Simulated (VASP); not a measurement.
# Si2Ge3 (P6/mmm) in VASP: further runs, part 2 of 2

VASP 6.6.1.

### Step 3. Single point, PBE

This run uses another cell than the first one, of 17.95 Å³/atom.

INCAR reads:

```
SYSTEM = Si2Ge3
  PREC = Accurate
  ENCUT = 520
  EDIFF = 1E-6
  ISMEAR = 0
  SIGMA = 0.1
  LREAL = .False.
  LASPH = .True.
  NELM = 80
  ALGO = Normal
  ISIF = 2
  LWAVE = .False.
  LCHARG = .True.
  GGA = PE
  LELF = .True.
  LVHAR = .True.
  NBANDS = 33
```

KPOINTS reads:

```
regular mesh
0
Gamma
  6 6 2
  0 0 0
```

POSCAR reads:

```
Si2Ge3
1.0
    2.7562108947      0.0000000000      0.0000000000
   -1.3781054473      2.3869486530      0.0000000000
    0.0000000000      0.0000000000     13.6432772854
Si Ge
2 3
Direct
    0.0000000000      0.0000000000      0.9043682978
    0.0000000000      0.0000000000      0.0956317022
    0.0000000000      0.0000000000      0.2935999253
    0.0000000000      0.0000000000      0.5000000000
    0.0000000000      0.0000000000      0.7064000747
```

Potentials or basis: VASP PAW PBE potentials, release 64 (Si, Ge_d).

Launch:

```console
> cat potpaw_PBE.64/Si/POTCAR potpaw_PBE.64/Ge_d/POTCAR > POTCAR
> mpirun -np 1 vasp_std > vasp.out
```

OUTCAR:

```text
SYSTEM = Si2Ge3
   PREC = Accurate
   ENCUT = 520
   EDIFF = 1E-6
   ISMEAR = 0
   LREAL = .False.
   LASPH = .True.
   NELM = 80
   ISIF = 2
   GGA = PE

 ion  position               nearest neighbor table
   1  0.000  0.000  0.904-   2 2.61   5 2.70
   2  0.000  0.000  0.096-   1 2.61   3 2.70
   3  0.000  0.000  0.294-   2 2.70   4 2.82
   4  0.000  0.000  0.500-   3 2.82   5 2.82
   5  0.000  0.000  0.706-   1 2.70   4 2.82

  LATTYP: Found a hexagonal cell.
 ALAT       =     2.7562108947
 C/A-ratio  =     4.9500121024

  Lattice vectors:

 A1 = (   2.7562108947,   0.0000000000,   0.0000000000)
 A2 = (  -1.3781054473,   2.3869486530,   0.0000000000)
 A3 = (   0.0000000000,   0.0000000000,  13.6432772854)

Analysis of symmetry for initial positions (statically):
=====================================================================
 Subroutine PRICEL returns:
 Original cell was already a primitive cell.

 Routine SETGRP: Setting up the symmetry group for a
 hexagonal supercell.

[... 160 lines left out ...]

 E-fermi :   7.3017     XC(G=0): -10.9854

 val. band max:        7.2633793570   @ k =   0.5000   0.0000   0.0000
 cond. band min:       7.7710552004   @ k =   0.3333   0.1667   0.5000
 fundamental gap:      0.5076758434
 Fermi energy:         7.3017114559

 k-point     1 :       0.0000    0.0000    0.0000
  band No.  band energies     occupation
      1     -17.4713      2.00000
      2     -17.4331      2.00000
      3     -17.4331      2.00000
      4     -17.4326      2.00000
      5     -17.4326      2.00000
      6     -17.4222      2.00000
[... 493 lines left out ...]
     32      10.6095      0.00000
     33      10.8030      0.00000

------------------------ aborting loop because EDIFF is reached ----------------------------------------

  FORCE on cell =-STRESS in cart. coord.  units (eV):
  Direction    XX          YY          ZZ          XY          YZ          ZX
  --------------------------------------------------------------------------------------
  -------------------------------------------------------------------------------------
  Total        0.1615848      0.1615848     -0.2050723      0.0000000      0.0000000      0.0000000
  in kB        2.8842761      2.8842761     -3.6605248      0.0000000      0.0000000      0.0000000
  external PRESSURE =       0.7026758 kB  Pullay stress =       0.0000000 kB

 VOLUME and BASIS-vectors are now :
 -----------------------------------------------------------------------------
  energy-cutoff  :      520.00
  volume of cell :       89.76
      direct lattice vectors                 reciprocal lattice vectors
     2.756210895  0.000000000  0.000000000     0.362816939  0.209472457  0.000000000
    -1.378105447  2.386948653  0.000000000     0.000000000  0.418944915  0.000000000
     0.000000000  0.000000000 13.643277285     0.000000000  0.000000000  0.073296172

 POSITION                                       TOTAL-FORCE (eV/Angst)
 -----------------------------------------------------------------------------------
      0.00000      0.00000     12.33855        -0.000000      0.000000      0.014679
      0.00000      0.00000      1.30473        -0.000000     -0.000000     -0.014679
      0.00000      0.00000      4.00567        -0.000000      0.000000      0.026728
      0.00000      0.00000      6.82164        -0.000000     -0.000000      0.000000
      0.00000      0.00000      9.63761         0.000000     -0.000000     -0.026728
 -----------------------------------------------------------------------------------
    total drift:                               -0.000000      0.000000      0.000000

  FREE ENERGIE OF THE ION-ELECTRON SYSTEM (eV)
  ---------------------------------------------------
  free  energy   TOTEN  =       -22.8954356988 eV

  energy  without entropy=      -22.8853304286  energy(sigma->0) =      -22.89038306
```

OSZICAR:

```text
N       E                     dE             d eps       ncg     rms          rms(c)
DAV:   1     0.408890473384E+03    0.40889E+03   -0.23852E+04  1100   0.370E+03
DAV:   2     0.484730701140E+02   -0.36042E+03   -0.34799E+03   924   0.771E+02
DAV:   3    -0.194648315471E+02   -0.67938E+02   -0.66460E+02  1114   0.187E+02
DAV:   4    -0.228563476864E+02   -0.33915E+01   -0.33650E+01  1108   0.472E+01
DAV:   5    -0.229310825608E+02   -0.74735E-01   -0.74691E-01  1136   0.780E+00    0.403E+00
DAV:   6    -0.229047311306E+02    0.26351E-01   -0.10066E-01  1405   0.371E+00    0.232E+00
DAV:   7    -0.228975823590E+02    0.71488E-02   -0.91171E-02  1264   0.413E+00    0.423E-01
DAV:   8    -0.228951851068E+02    0.23973E-02   -0.27269E-02  1286   0.188E+00    0.196E-01
DAV:   9    -0.228953476779E+02   -0.16257E-03   -0.44157E-03  1296   0.735E-01    0.179E-01
DAV:  10    -0.228953869872E+02   -0.39309E-04   -0.80466E-04  1238   0.602E-01    0.805E-02
DAV:  11    -0.228954342272E+02   -0.47240E-04   -0.14773E-04  1124   0.356E-01    0.168E-02
DAV:  12    -0.228954349186E+02   -0.69141E-06   -0.40507E-05  1446   0.148E-01    0.727E-03
DAV:  13    -0.228954360624E+02   -0.11439E-05   -0.67918E-06   973   0.229E-02    0.654E-03
DAV:  14    -0.228954356988E+02    0.36365E-06   -0.20349E-07   607   0.598E-03
   1 F= -.22895436E+02 E0= -.22890383E+02  d E =-.101053E-01
```

stdout:

```text
POSCAR found type information on POSCAR SiGe
 POSCAR found :  2 types and       5 ions
 scaLAPACK will be used
 LDA part: xc-table for (Slater+PW92), standard interpolation
 POSCAR, INCAR and KPOINTS ok, starting setup
 FFT: planning ... GRIDC
 FFT: planning ... GRID_SOFT
 FFT: planning ... GRID
 WAVECAR not read
 entering main loop
```

Run time: 69 s. Hardware: 1 thread of Intel Xeon 8259CL, shared host; peak memory 0.2 GiB.

What came out:

- Free energy: -22.8954 eV
- Pressure: 0.1 GPa
- Largest force: 0.027 eV/Å
- Band gap on the k mesh: zero (bands 25 and 26 overlap by 7.99 eV)

Forces in eV/Å, atoms in the order of the input:
```
Si   0.000  0.000  0.015
Si   0.000  0.000 -0.015
Ge   0.000  0.000  0.027
Ge   0.000  0.000  0.000
Ge   0.000  0.000 -0.027
```

Caveat: the k points lie up to 0.44 Å⁻¹ apart, too coarse for converged energies and pressures of a metal.

### Step 4. Relaxation of cell and atoms, PBE

INCAR reads:

```
SYSTEM = Si2Ge3
  PREC = Accurate
  ENCUT = 600
  EDIFF = 1E-7
  ISMEAR = 0
  SIGMA = 0.1
  LREAL = .FALSE.
  LASPH = .TRUE.
  NELM = 80
  ALGO = Normal
  ISIF = 3
  LWAVE = .FALSE.
  LCHARG = .FALSE.
  GGA = PE
  IBRION = 2
  NSW = 90
  EDIFFG = -0.04
```

KPOINTS reads:

```
Automatic mesh
0
G
  6 6 2
  0 0 0
```

POSCAR reads:

```
Si2Ge3
1.0
    2.7893261400      0.0000000000      0.0000000000
   -1.3946630700      2.4156272900      0.0000000000
    0.0000000000      0.0000000000     13.0966969500
Si Ge
2 3
Direct
    0.0000000000      0.0000000000      0.9000000000
    0.0000000000      0.0000000000      0.1000000000
    0.0000000000      0.0000000000      0.3000000000
    0.0000000000      0.0000000000      0.5000000000
    0.0000000000      0.0000000000      0.7000000000
```

Launch:

```console
> cat potpaw_PBE.64/Si/POTCAR potpaw_PBE.64/Ge_d/POTCAR > POTCAR
> mpirun -np 1 vasp_std > vasp.out
```

It took 10 min on 1 thread of Intel Xeon 8259CL, shared host; peak memory 0.26 GiB.

The run converged. Its results:

| Property | Result |
| --- | --- |
| Free energy | -22.8592 eV |
| Relaxed volume | 18.03 Å³/atom |
| Relaxed cell | a = 2.757 Å, b = 2.757 Å, c = 13.694 Å, α = 90.00°, β = 90.00°, γ = 120.00° |
| Space group after relaxing (to 0.1 Å) | P6/mmm (No. 191) |
| Energy gained by relaxing | 36.2 meV/atom |
| Ionic steps | 9 |
| Pressure after relaxing | -0.1 GPa |
| Largest force after relaxing | 0.009 eV/Å |

Forces in eV/Å, atoms in the order of the input:
```
Si   0.000  0.000 -0.007
Si   0.000  0.000  0.007
Ge   0.000  0.000 -0.009
Ge   0.000  0.000  0.000
Ge   0.000  0.000  0.009
```

Step by step:
```csv
step,energy change (eV),largest force (eV/Å),pressure (GPa),volume (Å³)
1,0.0000,0.4276,2.19,88.25
2,-0.1297,0.2289,-0.66,91.18
3,-0.1538,0.2544,-0.08,90.24
4,-0.1542,0.2521,-0.17,90.34
5,-0.1646,0.2058,-0.08,90.17
6,-0.1785,0.0757,0.39,89.65
7,-0.1802,0.0391,-0.21,90.39
8,-0.1805,0.0429,-0.06,90.19
9,-0.1809,0.0091,-0.06,90.16
```

Final structure:
```
CELL_PARAMETERS angstrom
2.75733 0.00000 0.00000
-1.37867 2.38792 0.00000
0.00000 0.00000 13.69368
ATOMIC_POSITIONS crystal
Si 0.00000 0.00000 0.90421
Si 0.00000 0.00000 0.09579
Ge 0.00000 0.00000 0.29441
Ge 0.00000 0.00000 0.50000
Ge 0.00000 0.00000 0.70559
```

Levels at points of the mesh, in eV from the Fermi level:
```
           k point  band 21  band 22  band 23  band 24  band 25  band 26  band 27  band 28  band 29  band 30
(0.00, 0.00, 0.00)    -5.21    -5.04    -0.18    -0.10     5.33     7.92     9.11     9.11    10.03    10.03
(0.50, 0.00, 0.00)    -5.16    -5.01    -4.17    -3.68    -3.40    -0.48    -0.07     3.08     4.03     4.48
(0.00, 0.00, 0.50)    -6.21    -2.90    -2.87     2.61     3.27     9.12     9.12     9.75     9.83     9.83
(0.50, 0.00, 0.50)    -5.62    -4.43    -4.37    -3.52    -3.09    -1.62     1.98     2.07     2.64     4.73
```

Caveat: the k points lie up to 0.44 Å⁻¹ apart in the final cell; the highest band isn't always empty, so the run may have too few bands.

### Step 5. Single point, PBE

INCAR reads:

```
SYSTEM = Si2Ge3
PREC = Accurate
ENCUT = 520
EDIFF = 1E-6
ISMEAR = 0
SIGMA = 0.1
LREAL = .FALSE.
LASPH = .TRUE.
NELM = 100
ALGO = Normal
ISIF = 2
LWAVE = .FALSE.
LCHARG = .FALSE.
GGA = PE
NBANDS = 33
```

KPOINTS reads:

```
regular mesh
0
G
  18 18 4
  0 0 0
```

POSCAR reads:

```
Si2Ge3
1.0
    2.7990980781      0.0000000000      0.0000000000
   -1.3995490390      2.4240900433      0.0000000000
    0.0000000000      0.0000000000     13.0244341529
Si Ge
2 3
Direct
    0.0000000000      0.0000000000      0.9060780050
    0.0000000000      0.0000000000      0.0939219950
    0.0000000000      0.0000000000      0.2909895092
    0.0000000000      0.0000000000      0.5000000000
    0.0000000000      0.0000000000      0.7090104908
```

Potentials or basis: VASP PAW PBE potentials, release 64 (Si, Ge_d).

Launch:

```console
> cat potpaw_PBE.64/Si/POTCAR potpaw_PBE.64/Ge_d/POTCAR > POTCAR
> mpirun -np 1 vasp_std > vasp.out
```

OUTCAR:

```text
SYSTEM = Si2Ge3
   PREC = Accurate
   ENCUT = 520
   EDIFF = 1E-6
   ISMEAR = 0
   LREAL = .FALSE.
   LASPH = .TRUE.
   NELM = 100
   ISIF = 2
   GGA = PE

 ion  position               nearest neighbor table
   1  0.000  0.000  0.906-   2 2.45   5 2.57
   2  0.000  0.000  0.094-   1 2.45   3 2.57
   3  0.000  0.000  0.291-   2 2.57   4 2.72
   4  0.000  0.000  0.500-   3 2.72   5 2.72
   5  0.000  0.000  0.709-   1 2.57   4 2.72

  LATTYP: Found a hexagonal cell.
 ALAT       =     2.7990980781
 C/A-ratio  =     4.6530824535

  Lattice vectors:

 A1 = (   2.7990980781,   0.0000000000,   0.0000000000)
 A2 = (  -1.3995490390,   2.4240900433,   0.0000000000)
 A3 = (   0.0000000000,   0.0000000000,  13.0244341529)

Analysis of symmetry for initial positions (statically):
=====================================================================
 Subroutine PRICEL returns:
 Original cell was already a primitive cell.

 Routine SETGRP: Setting up the symmetry group for a
 hexagonal supercell.

 Subroutine GETGRP returns: Found 24 space group operations
 (whereof 24 operations were pure point group operations)
[... 172 lines left out ...]

 val. band max:        7.3558112276   @ k =   0.3333   0.2222   0.2500
 cond. band min:       7.3895249247   @ k =   0.2222   0.1111   0.5000
 fundamental gap:      0.0337136971
 Fermi energy:         7.3778192002

 k-point     1 :       0.0000    0.0000    0.0000
  band No.  band energies     occupation
      1     -17.3831      2.00000
      2     -17.3302      2.00000
      3     -17.3302      2.00000
      4     -17.3036      2.00000
      5     -17.3036      2.00000
      6     -17.3032      2.00000
[... 853 lines left out ...]
     32      12.1081      0.00000
     33      12.1608      0.00000

 [... further k-points ...]

------------------------ aborting loop because EDIFF is reached ----------------------------------------

  FORCE on cell =-STRESS in cart. coord.  units (eV):
  Direction    XX          YY          ZZ          XY          YZ          ZX
  --------------------------------------------------------------------------------------
  -------------------------------------------------------------------------------------
  Total        0.0404069      0.0404069      0.0218462      0.0000000     -0.0000000     -0.0000000
  in kB        0.7325558      0.7325558      0.3960593      0.0000000     -0.0000000     -0.0000000
  external PRESSURE =       0.6203903 kB  Pullay stress =       0.0000000 kB

 VOLUME and BASIS-vectors are now :
 -----------------------------------------------------------------------------
  energy-cutoff  :      520.00
  volume of cell :       88.37
      direct lattice vectors                 reciprocal lattice vectors
     2.799098078  0.000000000  0.000000000     0.357257935  0.206262965  0.000000000
    -1.399549039  2.424090043  0.000000000     0.000000000  0.412525930  0.000000000
     0.000000000  0.000000000 13.024434153     0.000000000  0.000000000  0.076778767

 POSITION                                       TOTAL-FORCE (eV/Angst)
 -----------------------------------------------------------------------------------
      0.00000      0.00000     11.80115         0.000000      0.000000      0.001960
      0.00000      0.00000      1.22328         0.000000     -0.000000     -0.001960
      0.00000      0.00000      3.78997        -0.000000      0.000000     -0.002798
      0.00000      0.00000      6.51222         0.000000      0.000000      0.000000
      0.00000      0.00000      9.23446        -0.000000     -0.000000      0.002798
 -----------------------------------------------------------------------------------
    total drift:                                0.000000     -0.000000      0.000000

  FREE ENERGIE OF THE ION-ELECTRON SYSTEM (eV)
  ---------------------------------------------------
  free  energy   TOTEN  =       -22.8407802879 eV

  energy  without entropy=      -22.8317336066  energy(sigma->0) =      -22.83625695
```

Run time: 10 min. Hardware: 1 thread of Intel Xeon 8259CL, shared host; peak memory 0.4 GiB.

Results:

* Free energy: -22.8408 eV
* Pressure: 0.1 GPa
* Band gap on the k mesh: zero (bands 25 and 26 overlap by 9.94 eV)

Forces in eV/Å, atoms in the order of the input:
```
Si   0.000  0.000  0.002
Si   0.000  0.000 -0.002
Ge   0.000  0.000 -0.003
Ge   0.000  0.000  0.000
Ge   0.000  0.000  0.003
```

Levels at points of the mesh, in eV from the Fermi level:
```csv
k point,band 23,band 24,band 25,band 26,band 27,band 28
"(0.00, 0.00, 0.00)",0.88,0.93,7.28,8.31,8.31,8.90
"(0.50, 0.00, 0.00)",-4.04,-3.32,-2.83,-0.45,0.17,3.38
"(0.00, 0.00, 0.50)",-2.16,3.81,4.91,8.34,8.34,9.10
"(0.50, 0.00, 0.50)",-4.15,-3.02,-2.44,-1.97,2.42,2.53
```

### Step 6. The runs side by side

| task | cell | k mesh | cutoff (eV) | gap on the mesh (eV) | pressure (GPa) | largest force (eV/Å) |
| --- | --- | --- | --- | --- | --- | --- |
| single point | a = 2.789, b = 2.789, c = 13.097 Å, angles 90.0, 90.0, 120.0°, 5 atoms, atomic positions A | 6 × 6 × 2 | 520 | none | 1.9 | 0.45 |
| single point | a = 2.756, b = 2.756, c = 13.643 Å, angles 90.0, 90.0, 120.0°, 5 atoms, atomic positions B | 6 × 6 × 2 | 520 | none | 0.1 | 0.03 |
| relaxation of cell and atoms | relaxed from a = 2.789, b = 2.789, c = 13.097 Å, angles 90.0, 90.0, 120.0°, 5 atoms, atomic positions A | 6 × 6 × 2 | 600 | - | -0.1 | 0.01 |
| single point | a = 2.799, b = 2.799, c = 13.024 Å, angles 90.0, 90.0, 120.0°, 5 atoms, atomic positions C | 18 × 18 × 4 | 520 | none | 0.1 | - |

Alike in all rows: level PBE; potentials or basis VASP PAW PBE potentials, release 64 (Si, Ge_d); no spin polarisation; smearing gaussian 0.1 eV.

Caveats: some runs use coarse meshes; the highest band isn't always empty, so the run may have too few bands (at least some runs).

Total energies depend on the potentials used, so only differences within one code and one set of settings carry meaning.

The gap in the log of VASP goes by the Fermi energy; the results here count the filled bands.

A closer look at the VASP input:

There is a warning in the output of one of the VASP runs behind these results (Si2Ge3, PBE, 6×6×2 mesh):

```
Your highest band is occupied at some k-points! Unless you are
performing a calculation for an insulator or semiconductor, without
unoccupied bands, you have included TOO FEW BANDS!! Please increase
the parameter NBANDS in file INCAR to ensure that the highest band
is unoccupied at all k-points. It is always recommended to include
a few unoccupied bands to accelerate the convergence of
molecular-dynamics runs (even for insulators or semiconductors),
since the presence of unoccupied bands improves wavefunction
prediction and helps to suppress 'band-crossings'.
```

With 30 bands the highest one wasn't always empty. A run without an empty band can't tell whether further states should be occupied, and if they should, its results are off.

So the calculation was run again with this line in the INCAR, and nothing else changed:

```
NBANDS = 42
```

The warning no longer appears.

|  | first run | second run |
| --- | --- | --- |
| energy per atom, σ → 0 (eV) | -4.5712 | -4.5782 |
| relaxed volume per atom (Å³) | 18.03 | 18.00 |
| relaxed length of the first cell vector (Å) | 2.757 | 2.761 |
| relaxed length of the third cell vector (Å) | 13.694 | 13.629 |

With the change the energy per atom falls by 0.0070 eV. As far as this setting goes, the second run's values are the better ones. But the second run ends far from its input cell, whose plane waves it kept, so it should be relaxed again from there. The other settings and the input cell are as before, and weren't tested.

Both runs used VASP 6.6.1, the later one in a build with local bug fixes that don't change this comparison. The second took 11 min on one core of an Intel Xeon Platinum 8375C, on a shared host.
